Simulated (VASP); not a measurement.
# InGaO2 (R-3m) in VASP: further runs

One composition, InGaO2, is run at these levels: PBE; tasks: single point, relaxation of cell and atoms.

Program: VASP 6.6.1. These are calculated values, not measurements. Logs are shortened: lines on timing, memory, paths and dates and some standing lists are left out, and cuts for length are marked.

## Step 1: Starting point

Symmetry: R-3m, No. 166, trigonal system. The conventional cell has a = 3.040 Å, b = 3.040 Å, c = 19.861 Å, α = 90.00°, β = 90.00°, γ = 120.00°. In (site symmetry -3m) is surrounded by 2 O at 2.29 Å. Ga (site symmetry -3m) has 6 O at 2.03 Å as nearest neighbours. O (site symmetry 3m) is surrounded by 3 Ga at 2.03 Å and 1 In at 2.29 Å.

The cell was built by a generator and needn't be a form met in nature.

## Step 2: Single point, PBE

File INCAR:

```
ALGO = Fast
EDIFF = 1E-5
ENCUT = 520
GGA = PE
ISIF = 2
ISMEAR = 0
KPAR = 4
LASPH = T
LCHARG = F
LREAL = Auto
LWAVE = F
NBANDS = 48
NELM = 80
PREC = Normal
SIGMA = 0.15
```

File KPOINTS:

```
k-points
0
Gamma
  7 4 7
```

File POSCAR:

```
InGaO2
1.0
    1.5198190000      0.8774680000      6.6203700000
   -3.0396380000      1.7549360000     13.2407400000
    0.0000000000     -1.7549360000      6.6203700000
In Ga O
2 2 4
Direct
    0.0000000000      0.0000000000      0.0000000000
    0.0000000000      0.5000000000      0.0000000000
    0.5000000000      0.2500000000      0.5000000000
    0.5000000000      0.7500000000      0.5000000000
    0.1151800000      0.0575900000      0.1151800000
    0.1151800000      0.5575900000      0.1151800000
    0.8848200000      0.4424100000      0.8848200000
    0.8848200000      0.9424100000      0.8848200000
```

Potentials or basis: VASP PAW PBE potentials, release 64 (In_d, Ga_d, O).

Run with:

```sh
cat potpaw_PBE.64/In_d/POTCAR potpaw_PBE.64/Ga_d/POTCAR potpaw_PBE.64/O/POTCAR > POTCAR
mpirun -np 4 vasp_std > vasp.out
```

OUTCAR:

```text
EDIFF = 1E-5
   ENCUT = 520
   GGA = PE
   ISIF = 2
   ISMEAR = 0
   LASPH = T
   LREAL = Auto
   NELM = 80
   PREC = Normal

 ion  position               nearest neighbor table
   1  0.000  0.000  0.000-   5 2.29   8 2.29   2 3.04   2 3.04   2 3.04   2 3.04
   2  0.000  0.500  0.000-   6 2.29   7 2.29   1 3.04   1 3.04   1 3.04   1 3.04
   3  0.500  0.250  0.500-   6 2.03   8 2.03   5 2.03   7 2.03   7 2.03   5 2.03
   4  0.500  0.750  0.500-   5 2.03   7 2.03   6 2.03   8 2.03   8 2.03   6 2.03
   5  0.115  0.058  0.115-   4 2.03   3 2.03   3 2.03   1 2.29
   6  0.115  0.558  0.115-   3 2.03   4 2.03   4 2.03   2 2.29
   7  0.885  0.442  0.885-   4 2.03   3 2.03   3 2.03   2 2.29
   8  0.885  0.942  0.885-   3 2.03   4 2.03   4 2.03   1 2.29

  LATTYP: Found a base centered monoclinic cell.
 ALAT       =    13.3565338180
 B/A-ratio  =     0.2275768757
 C/A-ratio  =     0.3941746909
 COS(beta)  =    -0.1313915636

  Lattice vectors:

 A1 = (   0.0000000000,  -1.7549360000,   6.6203700000)
 A2 = (   1.5198190000,   0.8774680000,   6.6203700000)
 A3 = (  -4.5594570000,   2.6324040000,   0.0000000000)

Analysis of symmetry for initial positions (statically):
=====================================================================
 Subroutine PRICEL returns following result:

  LATTYP: Found a trigonal (rhomboedric) cell.
 ALAT       =     6.8490217419
 COS(alpha) =     0.9015180338

  Lattice vectors:

 A1 = (   1.5198190000,   0.8774680000,   6.6203700000)
 A2 = (  -1.5198190000,   0.8774680000,   6.6203700000)
 A3 = (   0.0000000000,  -1.7549360000,   6.6203700000)

   2 primitive cells build up your supercell.

 Routine SETGRP: Setting up the symmetry group for a
 base centered monoclinic supercell.

 Subroutine GETGRP returns: Found  4 space group operations
 (whereof  4 operations were pure point group operations)
 out of a pool of  4 trial point group operations.

The static configuration has the point symmetry C_2h.

Analysis of symmetry for dynamics (positions and initial velocities):
=====================================================================
 Subroutine PRICEL returns following result:

  LATTYP: Found a trigonal (rhomboedric) cell.
 ALAT       =     6.8490217419
 COS(alpha) =     0.9015180338

  Lattice vectors:

 A1 = (   1.5198190000,   0.8774680000,   6.6203700000)
 A2 = (  -1.5198190000,   0.8774680000,   6.6203700000)
 A3 = (   0.0000000000,  -1.7549360000,   6.6203700000)

   2 primitive cells build up your supercell.

 Routine SETGRP: Setting up the symmetry group for a
 base centered monoclinic supercell.

 Subroutine GETGRP returns: Found  4 space group operations
 (whereof  4 operations were pure point group operations)
 out of a pool of  4 trial point group operations.

The dynamic configuration has the point symmetry C_2h.

 Subroutine INISYM returns: Found  4 space group operations
 (whereof  4 operations are pure point group operations),
 and found     2 'primitive' translations

----------------------------------------------------------------------------------------

                                     Primitive cell

  volume of cell :      52.9733

  direct lattice vectors                    reciprocal lattice vectors
     1.519819000  0.877468000  6.620370000     0.328986544  0.189940450  0.050349653
    -1.519819000  0.877468000  6.620370000    -0.328986544  0.189940450  0.050349653
     0.000000000 -1.754936000  6.620370000     0.000000000 -0.379880900  0.050349653

  length of vectors
     6.849021742  6.849021742  6.849021777     0.383203090  0.383203090  0.383203060

  position of ions in fractional coordinates (direct lattice)
     0.000000000  0.000000000  0.000000000
     0.500000000  0.500000000  0.500000000
     0.115180000  0.115180000  0.115180000
     0.884820000  0.884820000  0.884820000

  ion indices of the primitive-cell ions
   primitive index   ion index
                 1           1
                 2           3
                 3           5
                 4           8

----------------------------------------------------------------------------------------

 KPOINTS: k-points

Automatic generation of k-mesh.
 Grid dimensions read from file:
 generate k-points for:    7    4    7

 Generating k-lattice:

  Cartesian coordinates                     Fractional coordinates (reciprocal lattice)
     0.046998078  0.027134350  0.007192808     0.142857143  0.000000000  0.000000000
    -0.041123318  0.023742556  0.006293707    -0.000000000  0.250000000  0.000000000
     0.000000000 -0.054268700  0.007192808     0.000000000  0.000000000  0.142857143

  Length of vectors
     0.054743299  0.047900386  0.054743294

  Shift w.r.t. Gamma in fractional coordinates (k-lattice)
     0.000000000  0.000000000  0.000000000

 Subroutine IBZKPT returns following result:
 ===========================================

 Found     60 irreducible k-points:

 Following reciprocal coordinates:
            Coordinates               Weight
  0.000000  0.000000  0.000000      1.000000
  0.142857  0.000000  0.000000      4.000000
  0.285714 -0.000000  0.000000      4.000000
  0.428571 -0.000000  0.000000      4.000000
 -0.000000  0.250000  0.000000      2.000000
  0.142857  0.250000  0.000000      4.000000
[... 16 lines left out ...]
  0.285714  0.250000  0.142857      4.000000
  0.428571  0.250000  0.142857      4.000000
 [... further k-points ...]
   k-points           NKPTS =     60   k-points in BZ     NKDIM =     60   number of bands    NBANDS=     48
   number of dos      NEDOS =    301   number of ions     NIONS =      8
   total plane-waves  NPLWV = 128000
   dimension x,y,z NGX =    40 NGY =   80 NGZ =   40
   dimension x,y,z NGXF=    80 NGYF=  160 NGZF=   80
   ions per type =               2   2   4
   NGX,Y,Z   is equivalent  to a cutoff of   9.71,  9.71,  9.71 a.u.
   NGXF,Y,Z  is equivalent  to a cutoff of  19.42, 19.42, 19.42 a.u.
 SYSTEM =  unknown system
   PREC   = normal    normal or accurate (medium, high low for compatibility)
   ISTART =      0    job   : 0-new  1-cont  2-samecut
   ICHARG =      2    charge: 1-file 2-atom 10-const
   ISPIN  =      1    spin polarized calculation?
   LNONCOLLINEAR =      F non collinear calculations
   LSORBIT =      F    spin-orbit coupling
   LASPH  =      T    aspherical Exc in radial PAW
   ENCUT  =  520.0 eV  38.22 Ry    6.18 a.u.  12.73 25.47 12.73*2*pi/ulx,y,z
   NELM   =     80;   NELMIN=  2; NELMDL= -5     # of ELM steps
   EDIFF  = 0.1E-04   stopping-criterion for ELM
   LREAL  =      T    real-space projection
   EDIFFG = 0.1E-03   stopping-criterion for IOM
   NSW    =      0    number of steps for IOM
   IBRION =     -1    ionic relax: 0-MD 1-quasi-New 2-CG
   NFREE  =      0    steps in history (QN), initial steepest desc. (CG)
   ISIF   =      2    stress and relaxation
   ISYM   =      2    0-nonsym 1-usesym 2-fastsym
   POTIM  = 0.5000    time-step for ionic-motion
   TEBEG  =    0.0;   TEEND  =   0.0 temperature during run
   PSTRESS=    0.0 pullay stress
   NELECT =      76.0000    total number of electrons
   NUPDOWN=      -1.0000    fix difference up-down
   EMIN   =  10.00;   EMAX   =-10.00  energy-range for DOS
   EFERMI =   0.00;   METHOD = LEGACY
   ISMEAR =     0;   SIGMA  =   0.15  broadening in eV -4-tet -1-fermi 0-gaus
   EFERMI_NEDOS =   21; number of points for ismear=-14 and -15
   IALGO  =     68    algorithm
   IMIX   =      4    mixing-type and parameters
     AMIX     =   0.40;   BMIX     =  1.00
     AMIX_MAG =   1.60;   BMIX_MAG =  1.00
  volume/ion in A,a.u.               =      13.24        89.37
  Fermi-wavevector in a.u.,A,eV,Ry     =   1.465493  2.769381 29.220829  2.147670
  Thomas-Fermi vector in A             =   2.581343
   LORBIT       =      0    0 simple, 1 ext, 2 COOP (PROOUT), +10 PAW based schemes
   GGA     = PE    functional components
   LHFCALC =     F    Hartree Fock is set to
   AEXX    =    0.0000 exact exchange contribution
   IVDW    =     0    specifies the selected vdW correction
   LEPSILON=     F    determine dielectric tensor
   LRPA    =     F    only Hartree local field effects (RPA)
 non-spin polarized calculation
 RMM-DIIS sequential band-by-band and
 Gauss-broadening in eV      SIGMA  =   0.15
  energy-cutoff  :      520.00
  volume of cell :      105.95
 maximum number of plane-waves:      2872
   NGX = 25   NGY = 51   NGZ = 25

 number of electron      76.0000040 magnetization

 Free energy of the ion-electron system (eV)
  ---------------------------------------------------
  ext. energy  EPLUGINS =         0.00000000
  ---------------------------------------------------
  free energy    TOTEN  =       -42.05730642 eV

  energy without entropy =      -42.05583362  energy(sigma->0) =      -42.05657002

 E-fermi :   6.7779     XC(G=0): -11.2661

 val. band max:        6.7580698665   @ k =   0.0000   0.0000   0.0000
 cond. band min:       7.0307655359   @ k =   0.1429   0.2500   0.1429
 fundamental gap:      0.2726956695
 Fermi energy:         6.7779148973

 k-point     1 :       0.0000    0.0000    0.0000
  band No.  band energies     occupation
      1     -13.2552      2.00000
      2     -11.8587      2.00000
      3     -11.8388      2.00000
      4     -11.5003      2.00000
      5      -8.2187      2.00000
      6      -8.0105      2.00000
[... 40 lines left out ...]
     47      15.6492      0.00000
     48      17.9237      0.00000

 k-point     2 :       0.1429    0.0000    0.0000
  band No.  band energies     occupation
      1     -13.0547      2.00000
      2     -11.9567      2.00000
      3     -11.7472      2.00000
      4     -11.5310      2.00000
      5      -8.0857      2.00000
      6      -7.9923      2.00000
[... 40 lines left out ...]
     47      16.5062      0.00000
     48      17.3848      0.00000

 k-point     3 :       0.2857   -0.0000    0.0000
  band No.  band energies     occupation
      1     -12.5495      2.00000
      2     -11.9925      2.00000
      3     -11.7108      2.00000
      4     -11.6107      2.00000
      5      -8.1064      2.00000
      6      -7.9639      2.00000
[... 1060 lines left out ...]
     47      16.5260      0.00000
     48      16.8423      0.00000

 k-point    24 :       0.4286    0.2500    0.1429
  band No.  band energies     occupation
      1     -12.4817      2.00000
      2     -11.9924      2.00000
      3     -11.7518      2.00000
      4     -11.6619      2.00000
      5      -8.1115      2.00000
      6      -7.9897      2.00000
[... 40 lines left out ...]
     47      15.8363      0.00000
     48      16.6464      0.00000

 [... further k-points ...]
[... 5 lines left out ...]
  --------------------------------------------------------------------------------------
  -------------------------------------------------------------------------------------
  Total       -0.0132256     -0.0441452      0.0246376     -0.0267772      0.0006180     -0.0010703
  in kB       -0.2000039     -0.6675865      0.3725823     -0.4049384      0.0093457     -0.0161858
  external PRESSURE =      -0.1650027 kB  Pullay stress =       0.0000000 kB

 VOLUME and BASIS-vectors are now :
 -----------------------------------------------------------------------------
  energy-cutoff  :      520.00
  volume of cell :      105.95
      direct lattice vectors                 reciprocal lattice vectors
     1.519819000  0.877468000  6.620370000     0.328986544  0.189940450  0.050349653
    -3.039638000  1.754936000 13.240740000    -0.164493272  0.094970225  0.025174827
     0.000000000 -1.754936000  6.620370000     0.000000000 -0.379880900  0.050349653

 POSITION                                       TOTAL-FORCE (eV/Angst)
 -----------------------------------------------------------------------------------
      0.00000      0.00000      0.00000        -0.000000      0.000000      0.000000
     -1.51982      0.87747      6.62037        -0.000000      0.000000      0.000000
      0.00000      0.00000      9.93056        -0.000000      0.000000      0.000000
     -1.51982      0.87747     16.55092        -0.000000      0.000000      0.000000
      0.00000     -0.00000      2.28760         0.001705     -0.000984     -0.002581
     -1.51982      0.87747      8.90797         0.001705     -0.000984     -0.002581
     -0.00000      0.00000     17.57351        -0.001705      0.000984      0.002581
     -1.51982      0.87747     24.19388        -0.001705      0.000984      0.002581
 -----------------------------------------------------------------------------------
    total drift:                               -0.000000      0.000000     -0.000000

  FREE ENERGIE OF THE ION-ELECTRON SYSTEM (eV)
  ---------------------------------------------------
  free  energy   TOTEN  =       -42.0573064208 eV

  energy  without entropy=      -42.0558336186  energy(sigma->0) =      -42.05657002
```

It took 6.3 min on 4 MPI ranks of Intel Xeon Platinum 8259CL at 2.50GHz (Skylake/Cascade Lake), shared host; peak memory 0.46 GiB.

Results:

| Quantity | Value |
| --- | --- |
| Free energy | -42.0573 eV |
| Pressure | 0.0 GPa |
| Largest force | 0.003 eV/Å |
| Band gap on the k mesh | none (metal or under the smearing width) |

Forces on the atoms (eV/Å):
```
In   0.000  0.000  0.000
In   0.000  0.000  0.000
Ga   0.000  0.000  0.000
Ga   0.000  0.000  0.000
O    0.002 -0.001 -0.003
O    0.002 -0.001 -0.003
O   -0.002  0.001  0.003
O   -0.002  0.001  0.003
```

Levels at points of the mesh, in eV from the Fermi level:
```
           k point  band 34  band 35  band 36  band 37  band 38  band 39  band 40  band 41  band 42  band 43
(0.00, 0.00, 0.00)    -2.55    -2.30    -2.30    -2.23    -1.83    -0.02     3.06     3.15     4.68     6.49
(0.00, 0.50, 0.00)    -3.36    -2.29    -2.29    -2.16    -2.16     3.92     3.92     4.73     4.73     6.15
```

## Step 3: Relaxation of cell and atoms, PBE

This run uses another cell than the first one, of 13.51 Å³/atom, 1.020 times its volume.

File INCAR:

```
ALGO = Fast
EDIFF = 1E-5
EDIFFG = -0.03
ENCUT = 520
GGA = PE
IBRION = 2
ISIF = 3
ISMEAR = 0
ISYM = 0
KPAR = 4
LASPH = T
LCHARG = F
LREAL = Auto
LWAVE = F
NELM = 80
NSW = 110
PREC = Normal
SIGMA = 0.15
```

KPOINTS is that of step 2.

File POSCAR:

```
InGaO2
1.0
    1.5428707900      1.0273674400      6.7150995100
   -3.0436568300      1.9842730200     13.4298768100
   -0.0199897000     -1.6238873200      6.6625836800
In Ga O
2 2 4
Direct
    0.9996172400      0.9908946900      0.0225923200
    0.9847214800      0.5113176800      0.0033831800
    0.4892282300      0.2474624000      0.5155721600
    0.4752321500      0.7497927600      0.5217965200
    0.1274709700      0.0580930200      0.1119685500
    0.1290280700      0.5629027400      0.1017446400
    0.9136479400      0.4533530300      0.8388577500
    0.9046349900      0.9341212300      0.8929280300
```

Potentials or basis: VASP PAW PBE potentials, release 64 (In_d, Ga_d, O).

Run with:

```sh
cat potpaw_PBE.64/In_d/POTCAR potpaw_PBE.64/Ga_d/POTCAR potpaw_PBE.64/O/POTCAR > POTCAR
mpirun -np 4 vasp_std > vasp.out
```

Wall time 51 min (4 MPI ranks of Intel Xeon Platinum 8259CL at 2.50GHz (Skylake/Cascade Lake), shared host); peak memory 0.59 GiB.

It converged, with:

| Item | Value |
| --- | --- |
| Free energy | -42.0592 eV |
| Relaxed volume | 13.23 Å³/atom |
| Relaxed cell | a = 6.847 Å, b = 13.699 Å, c = 6.846 Å, α = 25.62°, β = 25.63°, γ = 25.65° |
| Space group after relaxing (to 0.05 Å) | C2 (No. 5) |
| Energy gained by relaxing | 41.7 meV/atom |
| Ionic steps | 13 |
| Pressure after relaxing | 0.2 GPa |
| Largest force after relaxing | 0.026 eV/Å |
| Band gap on the k mesh | none (metal or under the smearing width) |

Forces on the atoms (eV/Å):
```
In   0.007  0.014  0.008
In   0.006  0.009  0.000
Ga  -0.014 -0.009 -0.013
Ga   0.015 -0.011 -0.006
O    0.013  0.000  0.012
O    0.001 -0.012 -0.010
O   -0.016 -0.015  0.006
O   -0.012  0.023  0.003
```

Stress tensor (GPa, compression positive):
```
 0.06 -0.03 -0.01
-0.03  0.22 -0.03
-0.01 -0.03  0.22
```

Step by step:
```csv
step,energy change (eV),largest force (eV/Å),pressure (GPa),volume (Å³)
1,0.0000,1.6102,-1.24,108.06
2,-0.2600,0.6485,-0.39,106.40
3,-0.2632,0.6090,-0.18,106.19
4,-0.3202,0.2213,0.52,105.63
5,-0.3236,0.1675,0.46,105.48
6,-0.3311,0.0988,-0.29,106.07
7,-0.3314,0.0932,-0.46,106.17
8,-0.3329,0.0575,0.32,105.69
9,-0.3329,0.0565,0.08,105.78
10,-0.3329,0.0571,0.33,105.75
11,-0.3329,0.0578,0.07,105.76
12,-0.3329,0.0560,0.16,105.76
13,-0.3335,0.0260,0.17,105.83
```

Final structure:
```yaml
crystal:
  lattice:
    - [1.51687, 0.87963, 6.61829]
    - [-3.04768, 1.75817, 13.23916]
    - [-0.00334, -1.74988, 6.61876]
  atoms:
    - { symbol: In, position: [0.99522, 0.00105, 0.00843] }
    - { symbol: In, position: [0.99602, 0.50109, 0.00814] }
    - { symbol: Ga, position: [0.50646, 0.25096, 0.49785] }
    - { symbol: Ga, position: [0.50508, 0.75109, 0.49863] }
    - { symbol: O, position: [0.11929, 0.05901, 0.11408] }
    - { symbol: O, position: [0.12064, 0.55893, 0.11316] }
    - { symbol: O, position: [0.89156, 0.44304, 0.88294] }
    - { symbol: O, position: [0.88931, 0.94278, 0.88561] }
```

Levels at points of the mesh, in eV from the Fermi level:
```tsv
k point	band 34	band 35	band 36	band 37	band 38	band 39	band 40	band 41	band 42	band 43
(0.00, 0.00, 0.00)	-2.55	-2.31	-2.30	-2.23	-1.83	-0.02	3.07	3.15	4.68	6.49
(0.00, 0.50, 0.00)	-3.35	-2.30	-2.30	-2.16	-2.15	3.91	3.92	4.73	4.74	6.15
```

The «fundamental gap» in VASP's log is the distance between the sampled levels on either side of the Fermi energy, which even a metal has on a finite mesh.

A closer look at the VASP input:

There is a warning in the output of one of the VASP runs behind these results (InGaO2, PBE, 7×4×7 mesh):

```
You have a (more or less) 'small supercell' and for smaller cells
it is recommended to use the reciprocal-space projection scheme!
The real-space optimization is not efficient for small cells and it
is also less accurate ...
Therefore, set LREAL=.FALSE. in the INCAR file.
```

LREAL = Auto evaluates the projectors on a real-space grid. That approximation is meant to save time in large cells, and LREAL = .FALSE. avoids its error.

So the calculation was run again with this line in the INCAR, all else as before:

```
LREAL = .FALSE.
```

The warning no longer appears.

|  | first run | second run |
| --- | --- | --- |
| energy per atom, σ → 0 (eV) | -5.2571 | -5.2571 |
| pressure (GPa) | -0.02 | -0.05 |
| largest force on an atom (eV/Å) | 0.003 | 0.002 |

Here the changes are small in absolute terms, which could only be known by checking.

Both runs used VASP 6.6.1, the later one in a build with local bug fixes. The second took 13 min on one core of an Intel Xeon Platinum 8259CL, on a shared host.
